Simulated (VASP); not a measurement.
# ZrSe2 (P-3m1) in VASP: further runs, part 2 of 2

VASP 6.6.1. Earlier steps stand in the parts before.

### Step 3. G0W0 quasiparticle levels, LDA

Contents of POSCAR:

```
ZrSe2
1.0
    3.7893855234      0.0000000000      0.0000000000
   -1.8946927617      3.2817041280      0.0000000000
    0.0000000000      0.0000000000      6.1806783487
Zr Se
1 2
Direct
    0.0000000000      0.0000000000      0.0000000000
    0.3333333333      0.6666666667      0.2537453251
    0.6666666667      0.3333333333      0.7462546749
```

Contents of INCAR.step1:

```
SYSTEM = ZrSe2
PREC = Accurate ; ENCUT = 500
EDIFF = 1E-8 ; ISMEAR = 0
SIGMA = 0.01 ; LREAL = .False.
LASPH = .True. ; NELM = 80
ALGO = Normal ; LWAVE = .True.
LCHARG = .False. ; GGA = CA
```

Contents of INCAR.step2:

```
SYSTEM = ZrSe2
PREC = Accurate ; ENCUT = 500
EDIFF = 1E-8 ; ISMEAR = 0
SIGMA = 0.01 ; LREAL = .False.
LASPH = .True. ; NELM = 1
ALGO = Exact ; LWAVE = .True.
LCHARG = .False. ; GGA = CA
NBANDS = 56 ; LOPTICS = .True.
ISTART = 1
```

Contents of INCAR.step3:

```
SYSTEM = ZrSe2
PREC = Accurate ; ENCUT = 500
EDIFF = 1E-8 ; ISMEAR = 0
SIGMA = 0.01 ; LREAL = .False.
LASPH = .True. ; ALGO = EVGW0
LWAVE = .False. ; LCHARG = .False.
GGA = CA ; NELMGW = 1
NBANDS = 56 ; ENCUTGW = 60.0
NOMEGA = 48 ; PRECFOCK = Fast
ISTART = 1 ; NBANDSGW = 20
```

Contents of KPOINTS:

```
regular mesh
0
Gamma
  3 3 2
  0 0 0
```

Potentials or basis: VASP PAW LDA potentials, release 64 (Zr_sv_GW, Se_GW).

Command:

```bash
$ cat potpaw_LDA.64/Zr_sv_GW/POTCAR potpaw_LDA.64/Se_GW/POTCAR > POTCAR
$ cp INCAR.step1 INCAR
$ mpirun -np 1 vasp_std > vasp.out
$ cp INCAR.step2 INCAR
$ mpirun -np 1 vasp_std > vasp.out
$ cp INCAR.step3 INCAR
$ mpirun -np 1 vasp_std > vasp.out
```

OUTCAR:

```text
SYSTEM = ZrSe2
   PREC = Accurate
   ENCUT = 500
   EDIFF = 1E-8
   ISMEAR = 0
   LREAL = .False.
   LASPH = .True.
   GGA = CA
   NELMGW = 1
   ENCUTGW = 60.0
   PRECFOCK = Fast
   ISTART = 1

 ion  position               nearest neighbor table
   1  0.000  0.000  0.000-   2 2.69   3 2.69   3 2.69   2 2.69   3 2.69   2 2.69
   2  0.333  0.667  0.254-   1 2.69   1 2.69   1 2.69
   3  0.667  0.333  0.746-   1 2.69   1 2.69   1 2.69

  LATTYP: Found a hexagonal cell.
 ALAT       =     3.7893855234
 C/A-ratio  =     1.6310502878

  Lattice vectors:

 A1 = (   3.7893855234,   0.0000000000,   0.0000000000)
 A2 = (  -1.8946927617,   3.2817041280,   0.0000000000)
 A3 = (   0.0000000000,   0.0000000000,   6.1806783487)

Analysis of symmetry for initial positions (statically):
=====================================================================
 Subroutine PRICEL returns:
 Original cell was already a primitive cell.

 Routine SETGRP: Setting up the symmetry group for a
 hexagonal supercell.

[... 119 lines left out ...]
   IMIX   =      4    mixing-type and parameters
     AMIX     =   0.40;   BMIX     =  1.00
     AMIX_MAG =   1.60;   BMIX_MAG =  1.00
  volume/ion in A,a.u.               =      25.62       172.89
  Fermi-wavevector in a.u.,A,eV,Ry     =   1.110650  2.098824 16.783370  1.233543
  Thomas-Fermi vector in A             =   2.247204
   LORBIT       =      0    0 simple, 1 ext, 2 COOP (PROOUT), +10 PAW based schemes
   GGA     = CA    functional components
   LHFCALC =     T    Hartree Fock is set to
   PRECFOCK=fast      Normal, Fast or Accurate (Low or Medium for compatibility)
   ENCUT4O =  -1.0   cutoff for four orbital integrals eV
   NKREDX  =     1    reduce k-point grid by
   NKREDY  =     1    reduce k-point grid by
   NKREDZ  =     1    reduce k-point grid by
   AEXX    =    1.0000 exact exchange contribution
   HFSCREEN=    0.0000 screening length (either q_TF or 0.3 A-1)
   HFSCREENC=   0.0000 screening length for correlation (either q_TF or 0.3 A-1)
   ENCUTFOCK=  -1.0 apply spherical cutoff to Coloumb kernel
   IVDW    =     0    specifies the selected vdW correction
   LEPSILON=     F    determine dielectric tensor
   LRPA    =     F    only Hartree local field effects (RPA)
   LRPAFORCE           =     F    calculate RPA forces
   ENCUTGW             =  60.0    cutoff for response function in eV
   ENCUTGWSOFT         =  48.0    soft cutoff for Coulomb kernel in GW response function in eV
   ENCUTLF             =  -1.0    cutoff for local field effects
   NELMGW              =     1    number of iterations in solving QP/BSE equation
   NELMHF              =     1    number of iterations in the inner HF iteration
   NKREDLFX            =     1    NKREDLFY  =   1   NKREDLFZ  =   1
 non-spin polarized calculation
 Gauss-broadening in eV      SIGMA  =   0.01
  energy-cutoff  :      500.00
  volume of cell :       76.86
 maximum number of plane-waves:      1965
 NGX is ok and might be reduce to    28
  NGX = 16; NGY = 16; NGZ = 28
   NGX = 13   NGY = 13   NGZ = 23
 maximum number of plane-waves:        97
 NGX is ok and might be reduce to    10

 QP shifts <psi_nk| G(iteration)W_0 |psi_nk>: iteration 1
 for sc-GW calculations column KS-energies equals QP-energies in previous step
 and V_xc(KS)=  KS-energies - (<T + V_ion + V_H > + <T+V_H+V_ion>^1  + <V_x>^1)

 k-point   1 :       0.0000    0.0000    0.0000
  band No.  KS-energies  QP-energies   sigma(KS)   V_xc(KS)     V^pw_x(r,r')   Z            occupation Imag(sigma)

      1     -45.1074     -46.4934     -22.8586     -20.5367     -34.2043       0.5969       2.0000       1.6284
      2     -23.3338     -23.8710     -20.1659     -19.3539     -27.4617       0.6615       2.0000       0.9676
      3     -23.1782     -23.7245     -20.3326     -19.5120     -27.5426       0.6657       2.0000       0.8522
      4     -23.1782     -23.7245     -20.3326     -19.5120     -27.5426       0.6657       2.0000       0.8522
      5      -9.0005      -8.9233     -12.5641     -12.6767     -19.8929       0.6848       2.0000       1.6508
      6      -7.7322      -7.5979     -13.1919     -13.3889     -19.9717       0.6817       2.0000       1.3089
[... 119 lines left out ...]
      6      -7.7844      -7.6213     -13.1712     -13.4101     -20.0238       0.6831       2.0000       1.3361
[... 12 lines left out ...]
     19      11.5871      12.6591      -9.5474     -10.9197      -5.0061       0.7811       0.0000      -0.5213
     20      11.7609      12.4462      -7.6694      -8.5318      -3.6785       0.7947       0.0000      -0.3508
```

It took 4.8 min on 1 thread of Intel Xeon 8259CL, shared host; peak memory 0.76 GiB.

Results:

* Quasiparticle gap: 1.18 eV
* Least direct quasiparticle gap: 1.86 eV
* Band gap of the starting levels on the mesh: 0.38 eV
* Least direct gap of the starting levels on the mesh: 0.86 eV

Caveat: the k points lie up to 0.64 Å⁻¹ apart; screening cutoff and mesh are small and nothing is extrapolated, so the quasiparticle values aren't converged.

### Step 4. G0W0 quasiparticle levels, PBE

POSCAR is that of step 3.

Contents of INCAR.step1:

```
  ALGO = Normal
  EDIFF = 1E-8
  ENCUT = 500
  GGA = PE
  ISMEAR = 0
  LASPH = True
  LCHARG = False
  LREAL = False
  LWAVE = True
  NELM = 100
  PREC = Accurate
  SIGMA = 0.01
```

Contents of INCAR.step2:

```
  ALGO = Exact
  EDIFF = 1E-8
  ENCUT = 500
  GGA = PE
  ISMEAR = 0
  ISTART = 1
  LASPH = True
  LCHARG = False
  LOPTICS = True
  LREAL = False
  LWAVE = True
  NBANDS = 114
  NELM = 1
  PREC = Accurate
  SIGMA = 0.01
```

Contents of INCAR.step3:

```
  ALGO = EVGW0
  EDIFF = 1E-8
  ENCUT = 500
  ENCUTGW = 150.0
  GGA = PE
  ISMEAR = 0
  ISTART = 1
  LASPH = True
  LCHARG = False
  LREAL = False
  LWAVE = False
  NBANDS = 114
  NBANDSGW = 20
  NELMGW = 1
  NOMEGA = 48
  PREC = Accurate
  PRECFOCK = Fast
  SIGMA = 0.01
```

Contents of KPOINTS:

```
k-points
0
Gamma
  6 6 4
```

Potentials or basis: VASP PAW PBE potentials, release 64 (Zr_sv_GW, Se_GW).

Command:

```bash
$ cat potpaw_PBE.64/Zr_sv_GW/POTCAR potpaw_PBE.64/Se_GW/POTCAR > POTCAR
$ cp INCAR.step1 INCAR
$ mpirun -np 1 vasp_std > vasp.out
$ cp INCAR.step2 INCAR
$ mpirun -np 1 vasp_std > vasp.out
$ cp INCAR.step3 INCAR
$ mpirun -np 1 vasp_std > vasp.out
```

OUTCAR:

```text
EDIFF = 1E-8
   ENCUT = 500
   ENCUTGW = 150.0
   GGA = PE
   ISMEAR = 0
   ISTART = 1
   LASPH = True
   LREAL = False
   NELMGW = 1
   PREC = Accurate
   PRECFOCK = Fast

 ion  position               nearest neighbor table
   1  0.000  0.000  0.000-   2 2.69   3 2.69   3 2.69   2 2.69   3 2.69   2 2.69
   2  0.333  0.667  0.254-   1 2.69   1 2.69   1 2.69
   3  0.667  0.333  0.746-   1 2.69   1 2.69   1 2.69

  LATTYP: Found a hexagonal cell.
 ALAT       =     3.7893855234
 C/A-ratio  =     1.6310502878

  Lattice vectors:

 A1 = (   3.7893855234,   0.0000000000,   0.0000000000)
 A2 = (  -1.8946927617,   3.2817041280,   0.0000000000)
 A3 = (   0.0000000000,   0.0000000000,   6.1806783487)

Analysis of symmetry for initial positions (statically):
=====================================================================
 Subroutine PRICEL returns:
 Original cell was already a primitive cell.

[... 138 lines left out ...]
   EFERMI_NEDOS =   21; number of points for ismear=-14 and -15
   IALGO  =     38    algorithm
   IMIX   =      4    mixing-type and parameters
     AMIX     =   0.40;   BMIX     =  1.00
     AMIX_MAG =   1.60;   BMIX_MAG =  1.00
  volume/ion in A,a.u.               =      25.62       172.89
  Fermi-wavevector in a.u.,A,eV,Ry     =   1.110650  2.098824 16.783370  1.233543
  Thomas-Fermi vector in A             =   2.247204
   LORBIT       =      0    0 simple, 1 ext, 2 COOP (PROOUT), +10 PAW based schemes
   GGA     = PE    functional components
   LHFCALC =     T    Hartree Fock is set to
   PRECFOCK=fast      Normal, Fast or Accurate (Low or Medium for compatibility)
   ENCUT4O =  -1.0   cutoff for four orbital integrals eV
   NKREDX  =     1    reduce k-point grid by
   NKREDY  =     1    reduce k-point grid by
   NKREDZ  =     1    reduce k-point grid by
   AEXX    =    1.0000 exact exchange contribution
   HFSCREEN=    0.0000 screening length (either q_TF or 0.3 A-1)
   HFSCREENC=   0.0000 screening length for correlation (either q_TF or 0.3 A-1)
   ENCUTFOCK=  -1.0 apply spherical cutoff to Coloumb kernel
   IVDW    =     0    specifies the selected vdW correction
   LEPSILON=     F    determine dielectric tensor
   LRPA    =     F    only Hartree local field effects (RPA)
   LRPAFORCE           =     F    calculate RPA forces
   ENCUTGW             = 150.0    cutoff for response function in eV
   ENCUTGWSOFT         = 120.0    soft cutoff for Coulomb kernel in GW response function in eV
   ENCUTLF             =  -1.0    cutoff for local field effects
   NELMGW              =     1    number of iterations in solving QP/BSE equation
   NELMHF              =     1    number of iterations in the inner HF iteration
   NKREDLFX            =     1    NKREDLFY  =   1   NKREDLFZ  =   1
 non-spin polarized calculation
 Gauss-broadening in eV      SIGMA  =   0.01
  energy-cutoff  :      500.00
  volume of cell :       76.86
 maximum number of plane-waves:      1965
  NGX = 16; NGY = 16; NGZ = 28
   NGX = 13   NGY = 13   NGZ = 23
 maximum number of plane-waves:       327

 QP shifts <psi_nk| G(iteration)W_0 |psi_nk>: iteration 1
 for sc-GW calculations column KS-energies equals QP-energies in previous step
 and V_xc(KS)=  KS-energies - (<T + V_ion + V_H > + <T+V_H+V_ion>^1  + <V_x>^1)

 k-point   1 :       0.0000    0.0000    0.0000
  band No.  KS-energies  QP-energies   sigma(KS)   V_xc(KS)     V^pw_x(r,r')   Z            occupation Imag(sigma)

      1     -45.2100     -45.5859     -21.3386     -20.6887     -34.2592       0.5784       2.0000       1.7696
      2     -23.2648     -23.8542     -20.2419     -19.3370     -27.5428       0.6514       2.0000       0.9944
      3     -23.1510     -23.7507     -20.3904     -19.4797     -27.5694       0.6585       2.0000       0.8642
      4     -23.1510     -23.7507     -20.3904     -19.4797     -27.5694       0.6585       2.0000       0.8642
      5      -8.9307      -9.3278     -13.0603     -12.4738     -19.9401       0.6773       2.0000       1.6510
      6      -7.6756      -8.0490     -13.7485     -13.1956     -20.0153       0.6754       2.0000       1.3088
[... 551 lines left out ...]
      6      -7.7273      -8.0756     -13.7297     -13.2134     -20.0442       0.6748       2.0000       1.3292
[... 12 lines left out ...]
     19      11.7871      12.3272      -9.9489     -10.6374      -5.0600       0.7846       0.0000      -0.5645
     20      12.0501      12.1776      -7.9248      -8.0851      -3.6749       0.7959       0.0000      -0.3776
```

Run time: 50 min. Hardware: 1 thread of Intel Xeon Platinum 8488C (Sapphire Rapids), shared host; peak memory 2 GiB.

What came out:

```yaml
Quasiparticle_gap: 1.20 eV
Least_direct_quasiparticle_gap: 2.12 eV
Band_gap_of_the_starting_levels_on_the_mesh: 0.29 eV
Least_direct_gap_of_the_starting_levels_on_the_mesh: 1.03 eV
```

Caveat: screening cutoff and mesh are small and nothing is extrapolated, so the quasiparticle values aren't converged.

A closer look at the VASP input:

The output of the VASP runs behind these results holds a warning:

```
Automatic setting of frequency mesh for GW failed. Frequency mesh
properly not suitable for determining QP energies. Consider
increasing number of kpoints.
```

The frequency grid is too coarse. The warning speaks of k-points, but it appears when OMEGAMAX/NOMEGA is more than about half the Kohn–Sham gap, and a denser frequency grid ends it on the same k mesh.

Each run in the table below was done again with the change shown and all else as before, and then once more to test whether that is enough. The warning no longer appears.

| run | change | quantity | first run | second run | third run |
| --- | --- | --- | --- | --- | --- |
| step 3: ZrSe2, LDA, 3×3×2 mesh | NOMEGA 48 → 176, OMEGAMAX default → 30, then NOMEGA 272 | quasiparticle gap (eV) | 1.18 | 0.95 | 0.93 |
| step 4: ZrSe2, PBE, 6×6×4 mesh | NOMEGA 48 → 224, OMEGAMAX default → 30, then NOMEGA 336 | quasiparticle gap (eV) | 1.20 | 1.01 | 1.01 |

The first change moves the values by up to 0.23 eV, and the next by up to 0.02 eV, which is a guide to the uncertainty that this setting still leaves. The k mesh, the bands and the response cutoff are unchanged, so this says nothing about their convergence.

All runs used VASP 6.6.1, the later ones in a build with local bug fixes that don't change this comparison. The second runs took 118 s to 41 min each on one core of an Intel Xeon, on a shared host.
